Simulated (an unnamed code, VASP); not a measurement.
# TiNb (Nb-Ti stack, (100) layers) in two plane-wave programs

One calculation is typed for both programs; each brings its own data sets. How far apart do they land? The structure shown is the end of the unnamed-code relaxation below.

Calculated with the unnamed code; plane waves, with VASP 6.6.1 beside it; PBEsol.

## (1) Starting point

The cell holds 2 atoms: 1 Nb and 1 Ti. Its edges and angles: a = 2.640 Å, b = 2.640 Å, c = 27.933 Å, α = 90.0°, β = 90.0°, γ = 90.0°. It derives from TiNb. Vacuum lies along c.

## (2) the unnamed code: relaxation, PBEsol

The unnamed code runs on its default PAW (the set named soft_2) files.

This run makes the geometry at which the two programs are then compared.

The input, input.yaml:

```yaml
crystal:
  lattice:
    - [2.6398895083, 0.0, 0.0]
    - [0.0, 2.6398895083, 0.0]
    - [0.0, 0.0, 27.9332573082]
  atoms:
    - { symbol: Nb, position: [0.0, 0.0, 0.1952751142] }
    - { symbol: Ti, position: [0.5, 0.5, 0.2725052759] }
  periodic: [true, true, false]
kpoints:
  mp_grid: { grid: [12, 12, 1] }
hamiltonian:
  xc: pbesol
scf:
  occupations: { method: methfessel_paxton, width: 0.2 }
output:
  forces: true
  stress: true
  eigenvalues: true
  write_density: true
  write_potential: true
  elf: true
  volumetric_format: npy
relax:
  adjacent_minimum: "off"
  f_tol: 0.001
  max_steps: 60
  cell: { stress_2d_tol: 0.002 }
```

Run with:

```console
dft run input.yaml --threads 4 --pin off --max-ram 16384MiB --backend cpu --events-out ev --progress --plain --runs-dir out
```

Numbers of over 12 decimals in the logs are rounded to 6 here.

What it wrote:

```text
Engine: dft, aarch64-unknown-linux-gnu
Pseudopotentials: kind: paw
Pseudopotential: Nb, paw, valence charge 13, recommended cutoff 420 eV (normal), Nb.paw
Pseudopotential: Ti, paw, valence charge 12, recommended cutoff 420 eV (normal), Ti.paw
Functional definition: PBEsol
  exchange = pbesol_x
  correlation = pbesol_c
Crystal: 2 atoms, lattice volume = 194.667 Å³
Basis set: ecut = 420 eV, 3817 PW (Γ), exchange–correlation on 36×36×384 points (8 copies of the dense FFT grid, shifted against one another)
Bands: 17, of which v1, the nominal top of the filled ones, is band 13 counted from 1 (12 counted from 0)
Symmetry: 8 space group operations
Space group: P4mm (ITA 99), of the structure as read, at distance tolerance 5.8e-5 Å
k-points: 28 of 144
Non-local potential: Nb, projectors of the file, l = 0: 3, l = 1: 2, l = 2: 2, l = 3: 1
Non-local potential: Ti, projectors of the file, l = 0: 3, l = 1: 2, l = 2: 3, l = 3: 1
PAW form: soft (Blöchl's): semilocal exchange-correlation on the pseudo side does not see the compensation charge
PAW frozen core: Nb, regenerated for the run's functional, and the local potential with it (the file was generated under x = pbe(κ = 0.804, μ = 0.219515), c = pbe(β = 0.066725))
PAW frozen core: Ti, regenerated for the run's functional, and the local potential with it (the file was generated under x = pbe(κ = 0.804, μ = 0.219515), c = pbe(β = 0.066725))
PAW one-centre angular grid: Nb, 590 points (default); XC on 64 Gauss nodes
PAW one-centre angular grid: Ti, 590 points (default); XC on 64 Gauss nodes
Initial density: superposition of atomic densities (neutral atoms: chi_scale 0, normalization atom), corrected by the library's trained network
Initial wavefunctions: pseudopotential atomic-orbital guess
Functional: x = pbesol(κ = 0.804, μ = 0.123457), c = pbesol(β = 0.046)
SCF iter   1: F=—  HF=-6967.391353 eV  |F-HF|=—  |Δ(HF+E_count)|=         —  Δρ=5.05e-3  dr2=1.46e-1  ethr=1.77e-3  ⟨swp⟩=10.1  Hψ=3666  notcnv=0
preconditioner: auto → LDOS  [metal: Δε(μ)=0.034 eV  Ē_g=3.427 eV  σ=0.200 eV  W_gap=0.14  n_scr=16 (ndim 8)  ℏωp=8.0 eV  f_vac=0.745  D(μ)=3.80/eV (n_scr^D=16)  β→1.0]
SCF iter   2: F=—  HF=-6967.374532 eV  |F-HF|=—  |Δ(HF+E_count)|=   1.68e-2  S|Δr|=    0.00e0  Δρ=2.54e-3  dr2=4.56e-2  ethr=5.86e-4  ⟨swp⟩=3.3  Hψ=1081  notcnv=0  defer=4
SCF iter   3: F=—  HF=-6967.374446 eV  |F-HF|=—  |Δ(HF+E_count)|=   8.54e-5  S|Δr|=    0.00e0  Δρ=5.39e-4  dr2=3.13e-3  ethr=1.83e-4  ⟨swp⟩=3.1  Hψ=733  notcnv=0  defer=4
SCF iter   4: F=—  HF=-6967.374371 eV  |F-HF|=—  |Δ(HF+E_count)|=   7.56e-5  S|Δr|=    0.00e0  Δρ=2.89e-4  dr2=2.10e-4  ethr=1.25e-5  ⟨swp⟩=3.4  Hψ=860  notcnv=0  defer=4
SCF iter   5: F=—  HF=-6967.374367 eV  |F-HF|=—  |Δ(HF+E_count)|=   4.10e-6  S|Δr|=    0.00e0  Δρ=6.80e-5  dr2=2.03e-5  ethr=8.41e-7  ⟨swp⟩=3.5  Hψ=1009  notcnv=0  defer=4
SCF iter   6: F=—  HF=-6967.374380 eV  |F-HF|=—  |Δ(HF+E_count)|=   1.32e-5  S|Δr|=    0.00e0  Δρ=3.52e-5  dr2=5.29e-6  ethr=8.11e-8  ⟨swp⟩=4.0  Hψ=1050  notcnv=0
SCF iter   7: F=—  HF=-6967.374380 eV  |F-HF|=—  |Δ(HF+E_count)|=   4.77e-7  S|Δr|=    0.00e0  Δρ=1.10e-5  dr2=3.70e-7  ethr=2.12e-8  ⟨swp⟩=3.2  Hψ=791  notcnv=0
SCF iter   8: F=-6967.374380 eV  HF=-6967.374380 eV  |F-HF|=1.01e-7  |Δ(HF+E_count)|=   5.67e-7  S|Δr|=    0.00e0  Δρ=3.14e-6  dr2=2.24e-8  ethr=4.00e-10  ⟨swp⟩=22.0  Hψ=5441  notcnv=0
SCF 1 converged in 8 iterations: F = -6967.374380 eV  dr2 = 2.24e-8
  greatest PAW one-centre occupation: 0.999 electrons in one spin orbital (limit 2), on the Ti atom at site 1 (counted from 0), in its partial waves of l = 0
relax step   1: F+E_penalty+E_count = -6967.37438020 eV  Δ(F+E_penalty+E_count) = +0.000e0 eV  max|allowed force component| = 7.530e-3 eV/Å  Δτ_max = 0.0000 Å  P = -0.002 N/m  Ω = 194.667 Å³  fix = [c, alpha, beta]  reactions: c -0.000 N/m  (8 SCF iters, dr2 threshold 1.00e-7 eV, accepted)
[...]
relax step   3: F+E_penalty+E_count = -6967.37438561 eV  Δ(F+E_penalty+E_count) = -5.413e-6 eV  max|allowed force component| = 2.018e-4 eV/Å  Δτ_max = 0.0008 Å  P = +0.005 N/m  Ω = 194.713 Å³  energy of the carried Pulay correction = -8.832e-7 eV  fix = [c, alpha, beta]  reactions: c +0.000 N/m  (10 SCF iters, accepted)
[...]
relax step   4: F+E_penalty+E_count = -6967.37438531 eV  Δ(F+E_penalty+E_count) = +2.966e-7 eV  max|allowed force component| = 1.071e-4 eV/Å  Δτ_max = 0.0001 Å  P = -0.002 N/m  Ω = 194.735 Å³  energy of the carried Pulay correction = -1.294e-6 eV  fix = [c, alpha, beta]  reactions: c -0.000 N/m  (6 SCF iters, dr2 threshold 4.67e-11 eV, accepted)
[...]
relax step   5: F+E_penalty+E_count = -6967.37438701 eV  Δ(F+E_penalty+E_count) = -1.698e-6 eV  max|allowed force component| = 1.062e-4 eV/Å  Δτ_max = 0.0000 Å  P = -0.002 N/m  Ω = 194.735 Å³  fix = [c, alpha, beta]  reactions: c -0.000 N/m  stress off target by 1.57e-3 N/m on what of the cell is left free  SCF on the basis re-selected at this cell (its energy is not comparable with the rows above)  (11 SCF iters)
basis re-selected at this cell: Δ(F+E_penalty+E_count) = -1.698e-6 eV, ΔP = -0.000 N/m vs the last step (what re-selecting the basis moved, of the pressure what is left beyond the Pulay correction that the steps carried, after the strain that the cell walked since its last selection, with what the two solves' SCF thresholds leave and, on support functions, any second-order correction that the steps lacked; it is no m [...]
SCF converged after 11 iterations
Stability not checked: this state was not tested for a lower state beside it, because cold or Methfessel-Paxton smearing, or corrected tetrahedra, fill the levels in a way that the test cannot read (fill_not_monotonic; see scf.lower_state_search)
Free energy (F): -6967.374387 eV
Harris-Foulkes:  -6967.374387 eV  (|F-HF|=2.09e-11)
Internal energy: -6967.369622 eV  (E = F + TS)
E sigma→0 (E₀):  -6967.373196 eV
Entropy (-TS):   -0.004765 eV (-2.382 meV/atom)
Fermi energy:    -4.449039 eV
--- Per-component energies (eV) ---
  E_band       = -729.026160
  E_kinetic    = 670.189122
  E_local      = -47222.344235  (includes V_loc(G=0)·N_el)
  E_nonlocal   = 134.423354
  E_hartree    = 23151.723913
  E_xc         = -270.366138
  E_vxc        = -332.957744  (∫ρ·V_xc dr)
  E_paw        = -4041.796782  (= ΣΔE_a)
  E_vpaw       = -281.784605  (= ΣTr[D̂ρ^β])
  E_aug_tail   = 0.000118  (compensation charges beyond the density's cutoff)
  E_ewald      = 20610.472933
  E_core_change = 0.328093  (= ΣΔE_core)
  E_smearing   = -0.004765  (= −TS)
  E_closure    = 0.000000  (closes the sum)
  Σ components = -6967.374387   (vs F -6967.374387, Δ=0.00e0)
--- Forces (eV/Å), atoms counted from 1 ---
  atom   1  Nb     0.00000000     0.00000000     0.00010626
  atom   2  Ti    -0.00000000    -0.00000000    -0.00010618
  max |Σ_I F_I| component: 7.28e-8 eV/Å
--- 2D stress c σ (N/m, compression-positive) ---
       -0.001567      -0.000000       0.000000
       -0.000000      -0.001567       0.000000
        0.000000       0.000000      -0.000000
  P = ½ c Tr σ = -0.0016 N/m
--- Band table (eV; the first three rows and the last of 28) ---
  k-point 0: bands = [... 9 lower, -8.2654, -7.5340, -5.3954, -5.2555, -4.3504, -3.2162, -2.4453, -2.4453]
  k-point 1: bands = [... 9 lower, -8.0771, -7.3159, -5.3138, -5.2220, -4.2539, -3.4817, -2.5517, -2.4124]
  k-point 2: bands = [... 9 lower, -7.6861, -6.5538, -5.3826, -4.9535, -4.1778, -3.8178, -2.6762, -2.3348]
  k-point 27: bands = [... 9 lower, -7.0713, -6.4670, -6.4670, -2.9247, -2.9247, -1.8768, -1.1804, 0.5253]
--- Relaxed structure (4 steps of the walk, 3 accepted, 1 SCFs on fresh bases) ---
  F+E_penalty+E_count = -6967.37438701 eV   max|allowed force component| = 1.062e-4 eV/Å   (the final SCF, on the basis selected at the relaxed cell)
  cell:  # Å, volume = 194.7349 Å³
    - [2.640347, 0, 0]
    - [0, 2.640347, 0]
    - [0, 0, 27.9332573082]
  atoms:
    - { symbol: Nb, position: [0, 0, 0.195307] }
    - { symbol: Ti, position: [0.5, 0.5, 0.272474] }
```

The job ended after 16 s (4 threads of Arm Neoverse V2, shared host; peak memory 0.51 GiB).

The column dr2 measures how far the density is from self-consistency, as an energy; F and HF (Harris–Foulkes) agree once it is small.

## (3) VASP: single point, PBEsol

The same cell, functional, mesh and smearing now go to VASP, with its own data sets.

Lines of VASP's logs that name or quote its potential files are left out.

The input, INCAR:

```
SYSTEM = TiNb
PREC = Accurate
ENCUT = 400
EDIFF = 1E-06
NELM = 120
ISMEAR = 1
SIGMA = 0.2
LREAL = .FALSE.
ALGO = Normal
GGA = PS
NBANDS = 18
LASPH = .TRUE.
LORBIT = 11
LWAVE = .FALSE.
LCHARG = .FALSE.
ISIF = 2
LDIPOL = .TRUE.
IDIPOL = 3
DIPOL = 0.5 0.5 0.234
LVHAR = .TRUE.
GGA_COMPAT = .FALSE.
NELMDL = -8
KPAR = 2
```

The input, POSCAR:

```
TiNb
1.0
    2.6403473895      0.0000000000      0.0000000000
    0.0000000000      2.6403473895      0.0000000000
    0.0000000000      0.0000000000     27.9332573082
Nb Ti
1 1
Direct
    0.0000000000      0.0000000000      0.1953065443
    0.5000000000      0.5000000000      0.2724738458
```

The input, KPOINTS:

```
Automatic mesh
0
Gamma
12 12 1
0 0 0
```

PAW data sets: Nb_sv and Ti_sv (PBE family, release 64).

Run with:

```console
mpirun -np 2 vasp_std
```

What it wrote:

```text
[banner, memory and clock lines left out]
running    2 mpi-ranks, on    1 nodes
 distrk:  each k-point on    1 cores,    2 groups
 distr:  one band on    1 cores,    1 groups

 POSCAR found type information on POSCAR NbTi
 POSCAR found :  2 types and       2 ions
|                                                                             |
|               ----> ADVICE to this user running VASP <----                  |
|                                                                             |
|     You enforced a specific xc type in the INCAR file but a different       |
|     [... a line on the potential file left out ...]
|     I HOPE YOU KNOW WHAT YOU ARE DOING!                                     |
|                                                                             |

 LDA part: xc-table for (Slater+PW92), standard interpolation
 POSCAR, INCAR and KPOINTS ok, starting setup
 FFT: planning ... GRIDC
 FFT: planning ... GRID_SOFT
 FFT: planning ... GRID
 WAVECAR not read
 entering main loop
       N       E                     dE             d eps       ncg     rms          rms(c)
DAV:   1     0.191068768132E+03    0.19107E+03   -0.12680E+04  1376   0.944E+02
DAV:   2     0.521970565705E+01   -0.18585E+03   -0.18360E+03  1396   0.326E+02
DAV:   3    -0.183296824711E+02   -0.23549E+02   -0.23232E+02  1876   0.877E+01
DAV:   4    -0.198640590763E+02   -0.15344E+01   -0.15094E+01  1406   0.237E+01
DAV:   5    -0.199641249232E+02   -0.10007E+00   -0.99725E-01  1674   0.494E+00
DAV:   6    -0.199652465397E+02   -0.11216E-02   -0.11215E-02  1446   0.672E-01
DAV:   7    -0.199652817259E+02   -0.35186E-04   -0.35185E-04  1644   0.109E-01
DAV:   8    -0.199652826359E+02   -0.91000E-06   -0.90962E-06  1502   0.164E-02    0.128E+01
DAV:   9    -0.223303097867E+02   -0.23650E+01   -0.68089E+01  1436   0.545E+01    0.148E+01
DAV:  10    -0.210977021963E+02    0.12326E+01   -0.12488E+02  1538   0.384E+01    0.110E+01
DAV:  11    -0.174025954898E+02    0.36951E+01   -0.28494E+01  1518   0.207E+01    0.285E+00
DAV:  12    -0.173476048478E+02    0.54991E-01   -0.64037E-01  1346   0.499E+00    0.188E+00
DAV:  13    -0.173368394482E+02    0.10765E-01   -0.44469E-01  1642   0.480E+00    0.141E+00
DAV:  14    -0.173100363464E+02    0.26803E-01   -0.45001E-01  1708   0.270E+00    0.466E-01
[...]
DAV:  22    -0.173072231712E+02   -0.33361E-04   -0.10312E-05  1162   0.173E-02    0.513E-03
DAV:  23    -0.173072562041E+02   -0.33033E-04   -0.61114E-06  1060   0.126E-02    0.198E-03
DAV:  24    -0.173072813268E+02   -0.25123E-04   -0.33115E-06   860   0.582E-03    0.985E-04
DAV:  25    -0.173072991315E+02   -0.17805E-04   -0.65364E-07   732   0.344E-03    0.643E-04
DAV:  26    -0.173073113542E+02   -0.12223E-04   -0.67166E-07   714   0.208E-03    0.551E-04
DAV:  27    -0.173073134187E+02   -0.20646E-05   -0.73984E-08   646   0.118E-03    0.246E-04
DAV:  28    -0.173073151400E+02   -0.17212E-05   -0.93849E-08   642   0.112E-03    0.146E-04
DAV:  29    -0.173073154413E+02   -0.30131E-06   -0.12008E-08   542   0.718E-04
   1 F= -.17307315E+02 E0= -.17305720E+02  d E =-.478707E-02
```

Parts of OUTCAR (step 3):

```text
ion  position               nearest neighbor table
   1  0.000  0.000  0.195-   2 2.85   2 2.85   2 2.85   2 2.85
   2  0.500  0.500  0.272-   1 2.85   1 2.85   1 2.85   1 2.85

  LATTYP: Found a simple tetragonal cell.
 ALAT       =     2.6403473895
 C/A-ratio  =    10.5793871743

 Subroutine GETGRP returns: Found  8 space group operations
 (whereof  8 operations were pure point group operations)

The static configuration has the point symmetry C_4v.

 Found     28 irreducible k-points:

   k-points           NKPTS =     28   k-points in BZ     NKDIM =     28   number of bands    NBANDS=     18

   dimension x,y,z NGX =    18 NGY =   18 NGZ =  192
   dimension x,y,z NGXF=    36 NGYF=   36 NGZF=  384

   ENCUT  =  400.0 eV  29.40 Ry    5.42 a.u.   4.31  4.31 45.55*2*pi/ulx,y,z

   NELECT =      25.0000    total number of electrons

 k-points in reciprocal lattice and weights: Automatic mesh
   0.00000000  0.00000000  0.00000000       0.007
   0.08333333  0.00000000  0.00000000       0.028
   0.16666667  0.00000000  0.00000000       0.028
   0.25000000  0.00000000  0.00000000       0.028
   0.33333333  0.00000000  0.00000000       0.028
   0.41666667  0.00000000  0.00000000       0.028
   0.50000000  0.00000000  0.00000000       0.014
   0.08333333  0.08333333  0.00000000       0.028
   0.16666667  0.08333333  0.00000000       0.056
[...]
0.50000000  0.41666667  0.00000000       0.028
   0.50000000  0.50000000  0.00000000       0.007

 dipolmoment           0.000000      0.000000     -0.009513 electrons x Angstroem

 average (electrostatic) potential at core
       1 -89.7573       2 -82.1100

 E-fermi :  -1.7782

 k-point     1 :       0.0000    0.0000    0.0000
  band No.  band energies     occupation
    ...
      9      -6.9546      2.00000
     10      -5.5962      2.00000
     11      -4.8606      2.00000
     12      -2.7220      2.00000
     13      -2.5841      2.00000
     14      -1.6817      0.27925
     15      -0.5464     -0.00000
     16       0.2205     -0.00000
     17       0.2205     -0.00000
     18       2.0087     -0.00000

 k-point     2 :       0.0833    0.0000    0.0000
  band No.  band energies     occupation
    ...
      9      -6.7429      2.00000
     10      -5.4077      2.00000
     11      -4.6427      2.00000
     12      -2.6411      2.00000
     13      -2.5503      2.00000
     14      -1.5852     -0.04217
     15      -0.8113     -0.00000
     16       0.1147     -0.00000
     17       0.2533     -0.00000
     18       1.8035     -0.00000

 k-point     3 :       0.1667    0.0000    0.0000
  band No.  band energies     occupation
    ...
      9      -6.1997      2.00000
     10      -5.0158      2.00000
     11      -3.8825      2.00000
     12      -2.7113      2.00000
     13      -2.2812      2.00216
     14      -1.5066     -0.06640
     15      -1.1490     -0.00008
     16      -0.0091     -0.00000
     17       0.3307     -0.00000
     18       1.3786     -0.00000

  Total       -0.1942869     -0.1942869     -0.2140735      0.0000000     -0.0000000      0.0000000
  in kB       -1.5984917     -1.5984917     -1.7612852      0.0000000     -0.0000000      0.0000000
  external PRESSURE =      -1.6527562 kB  Pullay stress =       0.0000000 kB

  energy-cutoff  :      400.00
  volume of cell :      194.73
      direct lattice vectors                 reciprocal lattice vectors
     2.640347390  0.000000000  0.000000000     0.378738042  0.000000000  0.000000000
     0.000000000  2.640347390  0.000000000     0.000000000  0.378738042  0.000000000
     0.000000000  0.000000000 27.933257308     0.000000000  0.000000000  0.035799620

 POSITION                                       TOTAL-FORCE (eV/Angst)
 -----------------------------------------------------------------------------------
      0.00000      0.00000      5.45555         0.000000      0.000000      0.012251
      1.32017      1.32017      7.61108         0.000000     -0.000000     -0.012251
 -----------------------------------------------------------------------------------
    total drift:                                0.000000      0.000000      0.000698

  FREE ENERGIE OF THE ION-ELECTRON SYSTEM (eV)
  ---------------------------------------------------
  free  energy   TOTEN  =       -17.3073154413 eV

  energy  without entropy=      -17.3025283757  energy(sigma->0) =      -17.30571975

 vacuum level on the upper side and lower side of the slab         2.549         2.796

 total charge
# of ion       s       p       d       tot
------------------------------------------
    1        2.242   5.961   2.693  10.896
    2        2.256   6.089   2.029  10.374
--------------------------------------------------
tot          4.498  12.050   4.722  21.270

[... 3 further parts left out ...]
```

The run ends at a pressure of -0.17 GPa, with forces up to 0.012 eV/Å.

## (4) Comparison

Known differences besides the potentials themselves: the unnamed code cuts the interaction across the vacuum, VASP repeats the sheet with a dipole correction (LDIPOL); the cutoff is 420 eV in the unnamed code and 400 eV in VASP; the unnamed code makes its cores anew for this functional, VASP keeps those of its PBE data sets. Total energies have different zeros and are not compared.

The largest component of a force difference here is 12 meV/Å. Where the cell holds vacuum, a pressure given here is an average over it and none of the material.

## (5) Outcome

```
r.m.s. force difference (single point, PBEsol) : 7.0 meV/Å
```

What this shows: The r.m.s. force difference is 7.0 meV/Å (single point, PBEsol), within the 12 meV/Å picked in this series as the mark of a large difference. Such differences can come from data sets, numerical settings and the points named under the comparisons, not from the functional's error against experiment.

[Lines on the potential files, build, host, timing and source positions are cut from VASP's logs without a mark.]

[Logs are printed without paths, hosts, clocks, repeated set-up lines and the standing remarks that a program may print on its own settings, such as how far it seeks lower states.]

[Hosts, paths, dates, database ids (printed as entryN), source tags and the programs' standing remarks are cut or masked in the printed files.]
